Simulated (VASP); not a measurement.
Write the native input for VASP 6.6.1 that does the following.

* Task: single point
* Functional: PBE
* Potentials or basis: VASP PAW PBE potentials, release 64 (Fe)
* Cutoff: 520 eV
* k mesh: 2 × 2 × 2
* Occupations: fermi-dirac, width 0.17 eV
* Spin: no spin polarisation
* Dipole correction: no
* Further INCAR settings: LREAL = Auto; ALGO = Normal; EDIFF = 1e-07; NBANDS = 78

The structure of Fe lies in POSCAR:

```
Fe
1.0
    6.0137380000      0.0000000000      0.0000000000
    0.0000000000      6.0137380000      0.0000000000
    0.0000000000      0.0000000000      6.0137380000
Fe
16
Direct
    0.0194055677      0.0109249854      0.0875162835
    0.4962470929      0.0617419648     -0.0434671414
    0.0081147533      0.5170162052      0.0138848749
    0.0062357223     -0.0249927749      0.4911920007
    0.3054339913      0.2466851732      0.3417342092
    0.5412440648      0.5376356602     -0.0195385965
    0.5187622075     -0.0573353877      0.5499075617
    0.7444288394      0.2407487656      0.3067809073
    0.0368157043      0.4617095058      0.4454301135
    0.2785455569      0.7779687110      0.2697822885
    0.1759305111      0.2732742930      0.7363307148
    0.4894792557      0.4966295505      0.5284566770
    0.7228449261      0.7447281541      0.2766831545
    0.7656801809      0.1924427037      0.7700535008
    0.2237709724      0.7594777159      0.7809286005
    0.8394113611      0.7627868058      0.7451771261
```

These files were run (other wordings do the same):

INCAR

```
ALGO = Normal
EDIFF = 1E-7
ENCUT = 520
GGA = PE
ISIF = 2
ISMEAR = -1
LASPH = True
LCHARG = False
LREAL = Auto
LWAVE = False
NBANDS = 78
NELM = 80
PREC = Accurate
SIGMA = 0.17
```

KPOINTS

```
k-points
0
Gamma
  2 2 2
```

Potentials or basis: VASP PAW PBE potentials, release 64 (Fe).

Run with:

```sh
$ cat potpaw_PBE.64/Fe/POTCAR > POTCAR
$ mpirun -np 1 vasp_std > vasp.out
```

It gave:

- Pressure: -29.0 GPa
- Largest force: 1.996 eV/Å
- Band gap on the k mesh: zero (bands 64 and 65 overlap by 0.09 eV)

Caveat: the k points lie up to 0.52 Å⁻¹ apart; the run has no spin polarisation; forces of over 1 eV/Å act on the atoms, so gaps and moduli don't describe the material at rest.

Run time: 22 min on 1 thread of AMD EPYC 7R43 64-Core Processor (Zen 3) (shared host), peak memory 0.32 GiB.

Refining the calculation:

The output of the VASP run above holds a warning:

```
Your highest band is occupied at some k-points! Unless you are
performing a calculation for an insulator or semiconductor, without
unoccupied bands, you have included TOO FEW BANDS!! Please increase
the parameter NBANDS in file INCAR to ensure that the highest band
is unoccupied at all k-points. It is always recommended to include
a few unoccupied bands to accelerate the convergence of
molecular-dynamics runs (even for insulators or semiconductors),
since the presence of unoccupied bands improves wavefunction
prediction and helps to suppress 'band-crossings'.
```

With 78 bands the highest one wasn't always empty. A run without an empty band can't tell whether further states should be occupied, and if they should, its results are off.

So the calculation was run again with this line in the INCAR, and nothing else changed:

```
NBANDS = 110
```

The warning no longer appears.

|  | first run | second run |
| --- | --- | --- |
| energy per atom, σ → 0 (eV) | -7.3395 | -7.3362 |
| pressure (GPa) | -29.03 | -28.88 |
| largest force on an atom (eV/Å) | 1.996 | 2.002 |

With the change the energy per atom rises by 0.0033 eV. As far as this setting goes, the second run's values are the better ones. The other settings and the input cell are as before, and weren't tested.

Both runs used VASP 6.6.1, the later one in a build with local bug fixes that don't change this comparison. The second took 25 min on one core of an Intel Xeon Platinum 8375C, on a shared host.
